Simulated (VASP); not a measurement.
# ZnAu: formation energy of Ni on the Zn site, part 5 of 5

How easily does Ni on the Zn site form in ZnAu? The host is relaxed first, then a supercell is run with and without the defect. The start is a cell from a database of measured crystal structures.

VASP 6.6.1, plane waves and PAW; the level of theory is named at each step.

So far. Step 6 (Reference Au): The run ended after 3 ionic steps, 0.000 eV below its first step, once forces and stress met EDIFFG = -0.02. Step 6 (Reference Au): Energy at zero smearing: -3.93939 eV.

## Step 7: The defect cell (continued)

Level of this step: PBEsol, spin-polarised, with small moments to start from; plane waves and PAW (Au, Ni, Zn) (VASP).

Relaxation path:

| step | energy less that of the first step (eV) | largest force (eV/Å) |
| --- | --- | --- |
| 1 | 0.0000 | 0.2560 |
| 2 | -0.0230 | 0.1807 |
| 3 | -0.0416 | 0.0799 |
| 4 | -0.0446 | 0.0216 |

The atoms that moved most (Å):

| atom | dx | dy | dz | length |
| --- | --- | --- | --- | --- |
| Zn26 | 0.000 | -0.031 | 0.000 | 0.031 |
| Zn24 | -0.031 | 0.000 | 0.000 | 0.031 |
| Zn29 | 0.000 | 0.000 | 0.031 | 0.031 |
| Zn30 | 0.000 | 0.031 | 0.000 | 0.031 |
| Zn31 | 0.031 | 0.000 | 0.000 | 0.031 |
| Zn27 | 0.000 | 0.000 | -0.031 | 0.031 |
| Au2 | 0.014 | -0.014 | -0.014 | 0.024 |
| Au3 | -0.014 | 0.014 | -0.014 | 0.024 |

The relaxed structure:

```xyz
32
Lattice="0.0000 6.2497 6.2497 6.2497 0.0000 6.2497 6.2497 6.2497 0.0000" Properties=species:S:1:pos:R:3 pbc="T T T"
Au    0.0136    0.0136    0.0136
Au    0.0136    3.1112    3.1112
Au    3.1112    0.0136    3.1112
Au    3.1112    3.1112    0.0136
Au    3.1112    3.1112    3.1112
Au    3.1265    3.1265    6.2480
Au    3.1265    6.2480    3.1265
Au    3.1112    6.2633    6.2633
Au    6.2480    3.1265    3.1265
Au    6.2633    3.1112    6.2633
Au    6.2633    6.2633    3.1112
Au    6.2480    6.2480    6.2480
Au    6.2480    6.2480    9.3761
Au    6.2480    9.3761    6.2480
Au    9.3761    6.2480    6.2480
Au    9.3761    9.3761    9.3761
Ni    1.5624    1.5624    1.5624
Zn    1.5624    4.6872    4.6872
Zn    4.6872    1.5624    4.6872
Zn    4.6872    4.6872    1.5624
Zn    4.6872    4.6872    4.6872
Zn    4.6872    4.6872    7.8121
Zn    4.6872    7.8121    4.6872
Zn    4.6562    7.8121    7.8121
Zn    7.8121    4.6872    4.6872
Zn    7.8121    4.6562    7.8121
Zn    7.8121    7.8121    4.6562
Zn    7.8121    7.8121    7.8121
Zn    7.8121    7.8121   10.9679
Zn    7.8121   10.9679    7.8121
Zn   10.9679    7.8121    7.8121
Zn   10.9369   10.9369   10.9369
```

Numbers from this step:

* electronic cycles: 43
* electrons: 366
* free energy (TOTEN): -99.5992 eV
* energy at zero smearing: -99.5958 eV
* Fermi energy: 7.260 eV

Spin moment in the PAW sphere by element, in μB:

| element | atoms | mean | spread (r.m.s.) | least | largest |
| --- | --- | --- | --- | --- | --- |
| Au | 16 | 0.0000 | 0.0000 | 0.0000 | 0.0000 |
| Ni | 1 | -0.0010 | 0.0000 | -0.0010 | -0.0010 |
| Zn | 15 | 0.0000 | 0.0000 | 0.0000 | 0.0000 |

The atoms nearest the centre:

| atom | distance (Å) | spin moment in the PAW sphere (μB) |
| --- | --- | --- |
| Ni17 | 0.00 | -0.0010 |
| Au2 | 2.68 | 0.0000 |
| Au3 | 2.68 | 0.0000 |
| Au1 | 2.68 | 0.0000 |
| Au8 | 2.68 | 0.0000 |
| Au10 | 2.68 | 0.0000 |
| Au5 | 2.68 | 0.0000 |
| Au11 | 2.68 | 0.0000 |
| Au4 | 2.68 | 0.0000 |
| Zn24 | 3.09 | 0.0000 |
| Zn26 | 3.09 | 0.0000 |
| Zn29 | 3.09 | 0.0000 |
| Zn30 | 3.09 | 0.0000 |
| Zn31 | 3.09 | 0.0000 |

Valence density in the ac plane at fractional y = 0.125, through the centre, with atoms of Ni and Zn within 0.45 Å of it. It is the smooth field of the valence electrons, not physical close to the nuclei.

Ten steps, logarithmic in the rise over the least value, from '_' (0 e/Å³) to '@' (16 e/Å³), each cell a mean:
```
--..______________..------::______________..::----
--::______________..::----::..______________..::--
::..______..::..____..::::::..____........____..::
....____..::----::______....______..::--::..______
__________::------..______________..::----::..____
__....____..::----::..____....______::------..____
..====--..__..::::::..__..::====::____..::::..____
::**%%%%++..____....____..==##%%**--____....______
..**@@@@%%==______________--%%@@@@**::____________
__--##@@%%++..____________..++%%@@##--____________
__..--****==..____..::....__..++****--____........
..____..::::______::----::..__..::::..____..::--::
::..______________..------::______________..::----
--::________________::----::..______________..----
::..______......____..::::::..____........____..::
....____..::----::______....______..::--::..____..
__________::------..______________..::----::..____
__....____..::----::..____....______..------..____
..--==--..__..::::::..__..::====::____..::::..____
::**####++..____....____..==##%%##--____......____
..++%%@@##--______________--%%@@@@**::____________
__--##%%%%++..____________..++%%@@##--____________
__..--++**==..____..::....__..++****--____....::..
..____..::::..__..::----::..____::::..____..::----
```
Columns run along a (8.8 Å), rows up along c (8.8 Å). Atoms in or near the plane, at fractional coordinates: Ni at (0.12, 0.13), Zn at (0.63, 0.12), Zn at (0.12, 0.62), Zn at (0.63, 0.62).

The run ended after 4 ionic steps, 0.045 eV below its first step, once the forces on the free atoms met EDIFFG = -0.03.

The 8 first neighbours (Au) lie 2.71 Å from the site in the perfect crystal and 2.68 Å on average from the atom on it after the relaxation (-0.9 %).

## Step 8: Formation energies

This step: point defect, PBEsol; plane waves and PAW (VASP 6.6.1).

Derived from the runs above.

This step gave:

- formation energy of the neutral defect: 0.3837 eV
- host formation enthalpy: -0.2159 eV/atom

Formation energy:

| formation energy (eV) | largest move (Å) |
| --- | --- |
| 0.3837 | 0.03099 |

The formation energy is the energy of the relaxed defect cell less that of the perfect cell, with each removed atom booked to its reference and each added atom taken from it.

References, in eV an atom: Ni -6.150 (crystal Fm-3m), Zn -1.593 (crystal P6_3/mmc) and Au -3.939 (crystal Fm-3m). They were run at the supercell's cutoff and functional, without U, and count both elements from their own phases.

## Step 9: Defect, other settings

This step: PBEsol, spin-polarised, with small moments to start from; plane waves and PAW (Au, Ni, Zn) (VASP 6.6.1).

The run is repeated with some settings moved, to see what they change.

INCAR

```
SYSTEM = Zn15NiAu16
PREC = Single
ENCUT = 300
EDIFF = 0.001
NELM = 120
ISMEAR = 1
SIGMA = 0.2
LREAL = Auto
ALGO = Fast
GGA = PS
NBANDS = 212
ISPIN = 2
MAGMOM = 0.6 0.6 0.6 0 0 0 0 0 0 0 0 0 0 0 0 0 0.6 0 0 0 0 0 0 0 0 0 0 0 0 0 0 0
LASPH = .TRUE.
LMAXMIX = 4
LORBIT = 11
LWAVE = .FALSE.
LCHARG = .FALSE.
KPAR = 4
ISYM = 0
```

POSCAR

```
Zn15NiAu16
1.0
    0.0000000000      6.2496527630      6.2496527630
    6.2496527630      0.0000000000      6.2496527630
    6.2496527630      6.2496527630      0.0000000000
Au Ni Zn
16 1 15
Direct
    0.0010903638      0.0010903638      0.0010904504
    0.4967288220      0.0010903638      0.0010904504
    0.0010903638      0.4967288220      0.0010904504
    0.0010903115      0.0010903115      0.4967290655
    0.2489096626      0.2489096626      0.2489095566
    0.4998700597      0.4998700597      0.0003898210
    0.4998700156      0.0003899355      0.4998700334
    0.7532711181      0.2489096626      0.2489095566
    0.0003899355      0.4998700156      0.4998700334
    0.2489096626      0.7532711181      0.2489095566
    0.2489096821      0.2489096821      0.7532709538
    0.4998700156      0.4998700156      0.4998700334
    0.7501299598      0.7501299598      0.2496101207
    0.7501299628      0.2496100518      0.7501300227
    0.2496100518      0.7501299628      0.7501300227
    0.7501299628      0.7501299628      0.7501300227
    0.1249999808      0.1249999808      0.1250000577
    0.6250000082      0.1250000063      0.1249999773
    0.1250000063      0.6250000082      0.1249999773
    0.1250000012      0.1250000012      0.6249999926
    0.3749999972      0.3749999972      0.3750000085
    0.6250000082      0.6250000082      0.1249999773
    0.6250000050      0.1250000012      0.6249999926
    0.8774795325      0.3725204742      0.3725204608
    0.1250000012      0.6250000050      0.6249999926
    0.3725204742      0.8774795325      0.3725204608
    0.3725204768      0.3725204768      0.8774795073
    0.6250000066      0.6250000066      0.6249999802
    0.8774795325      0.8774795325      0.3725204608
    0.8774795390      0.3725204768      0.8774795073
    0.3725204768      0.8774795390      0.8774795073
    0.8750000034      0.8750000034      0.8749999897
```

KPOINTS

```
Automatic mesh
0
Monkhorst-Pack
3 3 3
0 0 0
```

Potentials, in the order of the species: Au, Ni and Zn (PBE family, release 64).

Command:

```
$ mpirun -np 4 vasp_std
```

The log of the run:

```text
[... set-up lines as in an earlier step ...]
 entering main loop
       N       E                     dE             d eps       ncg     rms          rms(c)
DAV:   1     0.321570458064E+04    0.32157E+04   -0.11301E+05 11872   0.160E+03
DAV:   2     0.376903690388E+03   -0.28388E+04   -0.27136E+04 11872   0.450E+02
DAV:   3    -0.814877389404E+02   -0.45839E+03   -0.42396E+03 12104   0.162E+02
DAV:   4    -0.108641798030E+03   -0.27154E+02   -0.26427E+02 13024   0.440E+01
DAV:   5    -0.109243937988E+03   -0.60214E+00   -0.59833E+00 12936   0.584E+00    0.373E+01
RMM:   6    -0.100676534928E+03    0.85674E+01   -0.30764E+01 12151   0.150E+01    0.277E+01
RMM:   7    -0.110010306489E+03   -0.93338E+01   -0.41244E+01 13308   0.185E+01    0.318E+01
RMM:   8    -0.102407734568E+03    0.76026E+01   -0.85320E+00 12217   0.712E+00    0.144E+01
RMM:   9    -0.997768595733E+02    0.26309E+01   -0.66825E+00 13497   0.336E+00    0.902E+00
RMM:  10    -0.999736830282E+02   -0.19682E+00   -0.11110E+00 12891   0.189E+00    0.581E+00
RMM:  11    -0.997366180134E+02    0.23707E+00   -0.10924E-01 13161   0.703E-01    0.369E+00
RMM:  12    -0.996502915955E+02    0.86326E-01   -0.75590E-02 12036   0.316E-01    0.175E+00
RMM:  13    -0.996332423265E+02    0.17049E-01   -0.31390E-02 11095   0.216E-01    0.416E-01
RMM:  14    -0.996361398847E+02   -0.28976E-02   -0.72725E-03  8860   0.137E-01    0.767E-01
RMM:  15    -0.996326222606E+02    0.35176E-02   -0.35490E-03  7381   0.949E-02    0.699E-02
RMM:  16    -0.996328307742E+02   -0.20851E-03   -0.45920E-04  5379   0.360E-02
   1 F= -.99632831E+02 E0= -.99629188E+02  d E =-.109271E-01  mag=     0.0288
```

Run time: 14 min. Hardware: 4 MPI ranks of AMD EPYC 7R43, shared host; peak memory 2.9 GiB.

Parts of OUTCAR (step 9):

```text
   k-points           NKPTS =     14   k-points in BZ     NKDIM =     14   number of bands    NBANDS=    212

   NELECT =     366.0000    total number of electrons

 E-fermi :   7.2649

 spin component 1
 k-point     1 :       0.0000    0.0000    0.0000
  band No.  band energies     occupation
    ...
    177       6.2284      1.00000
    178       6.2285      1.00000
    179       6.2285      1.00000
    180       6.4008      1.00000
    181       6.4008      1.00000
    182       8.3191     -0.00000
    183       8.3191     -0.00000
    184       8.3191     -0.00000
    185       8.7860     -0.00000
    186       9.8916     -0.00000
    ...

 k-point     2 :       0.3333    0.0000    0.0000
  band No.  band energies     occupation
    ...
    177       6.3352      1.00000
    178       6.3735      1.00000
    179       6.3736      1.00000
    180       6.6731      1.00012
    181       6.6731      1.00012
    182       7.4818     -0.03184
    183       7.4819     -0.03185
    184       7.5419     -0.03230
    185       8.0239     -0.00000
    186       8.3502     -0.00000
    ...

  Total       -4.1755234     -4.1754481     -4.1754802      0.0495548      0.0500635      0.0498007
  in kB      -13.7032583    -13.7030113    -13.7031166      0.1626293      0.1642989      0.1634363
  external PRESSURE =     -13.7031287 kB  Pullay stress =       0.0000000 kB

 POSITION                                       TOTAL-FORCE (eV/Angst)
 -----------------------------------------------------------------------------------
      0.01363      0.01363      0.01363        -0.004588     -0.004585     -0.004587
      0.01363      3.11120      3.11120        -0.004424      0.004824      0.004822
      3.11120      0.01363      3.11120         0.004812     -0.004415      0.004793
      3.11120      3.11120      0.01363         0.004863      0.004828     -0.004434
      3.11120      3.11120      3.11120         0.008056      0.008098      0.008127
      3.12645      3.12645      6.24803        -0.020245     -0.020272      0.020223
      3.12645      6.24803      3.12645        -0.020259      0.020213     -0.020250
      3.11120      6.26328      6.26328         0.007903     -0.007959     -0.007977
      6.24803      3.12645      3.12645         0.020187     -0.020235     -0.020298
      6.26328      3.11120      6.26328        -0.007971      0.007956     -0.007963
      6.26328      6.26328      3.11120        -0.007954     -0.007948      0.007857
      6.24803      6.24803      6.24803         0.020304      0.020311      0.020296
      6.24803      6.24803      9.37610         0.010409      0.010364     -0.010266
      6.24803      9.37610      6.24803         0.010433     -0.010263      0.010439
      9.37610      6.24803      6.24803        -0.010290      0.010429      0.010419
      9.37610      9.37610      9.37610        -0.010298     -0.010312     -0.010362
      1.56241      1.56241      1.56241        -0.000961     -0.001083     -0.000945
      1.56241      4.68724      4.68724        -0.001401     -0.001252     -0.001295
      4.68724      1.56241      4.68724        -0.001259     -0.001387     -0.001297
      4.68724      4.68724      1.56241        -0.001282     -0.001275     -0.001407
      4.68724      4.68724      4.68724         0.000924      0.000911      0.000857
      4.68724      4.68724      7.81207        -0.001186     -0.001191     -0.000992
      4.68724      7.81207      4.68724        -0.001197     -0.000982     -0.001192
      4.65625      7.81207      7.81207        -0.033649      0.000552      0.000489
[...]
-----------------------------------------------------------------------------------
    total drift:                               -0.002167     -0.002186     -0.001960

  FREE ENERGIE OF THE ION-ELECTRON SYSTEM (eV)
  ---------------------------------------------------
  free  energy   TOTEN  =       -99.6328307742 eV

  energy  without entropy=      -99.6219036485  energy(sigma->0) =      -99.62918840

 magnetization (x)
# of ion       s       p       d       tot
------------------------------------------
    1        0.000   0.000   0.000   0.000
    2        0.000   0.000   0.000   0.000
    3        0.000   0.000   0.000   0.000
    4        0.000   0.000   0.000   0.000
    5        0.000   0.000   0.000   0.000
    6        0.000  -0.000   0.000   0.001
    7        0.000  -0.000   0.000   0.001
    8        0.000   0.000   0.000   0.000
    9        0.000  -0.000   0.000   0.001
   10        0.000   0.000   0.000   0.000
   11        0.000   0.000   0.000   0.000
   12        0.000  -0.000   0.000   0.001
   13        0.000  -0.000   0.000   0.001
   14        0.000  -0.000   0.000   0.001
   15        0.000  -0.000   0.000   0.001
   16        0.000  -0.000   0.000   0.001
   17        0.000   0.000   0.021   0.022
   18        0.000   0.000   0.000   0.000
   19        0.000   0.000   0.000   0.000
   20        0.000   0.000   0.000   0.000
   21       -0.000  -0.000   0.000   0.000
   22        0.000   0.000   0.000   0.000
   23        0.000   0.000   0.000   0.000
[...]
--------------------------------------------------
tot          0.003   0.002   0.026   0.030

[... 2 parts as in an earlier step ...]

[... 16 further parts left out ...]
```

Settings moved on purpose: PREC = Single and EDIFF = 0.001. The run ended without an error; the comparison shows what it cost.

This is a single point on the relaxed geometry, 1.0 meV an atom from the last step of the relaxation.

## Step 10: What came out

| Property | Result |
| --- | --- |
| formation energy at charge 0 | 0.384 eV |
| host formation enthalpy | -0.216 eV/atom |

Ni on the Zn site costs 0.38 eV, with every exchanged atom at the energy of its element. The 8 first neighbours (Au) lie 2.71 Å from the site in the perfect crystal and 2.68 Å on average from the atom on it after the relaxation (-0.9 %). With metallic smearing the value can move by tenths of an eV with the k mesh. The supercell of 32 atoms is small, so interactions between images remain.

[Lines on the potential files, build, host, timing and source positions are cut from VASP's logs without a mark.]

[Logs are printed without paths, hosts, clocks, repeated set-up lines and the standing remarks that a program may print on its own settings, such as how far it seeks lower states.]

[Hosts, paths, dates, database ids (printed as entryN), source tags and the programs' standing remarks are cut or masked in the printed files.]

[In band tables of VASP the shares of atoms and orbitals are scaled to a sum of 1 inside the atoms' spheres.]

[Runs that stopped without an error message from VASP are left out.]
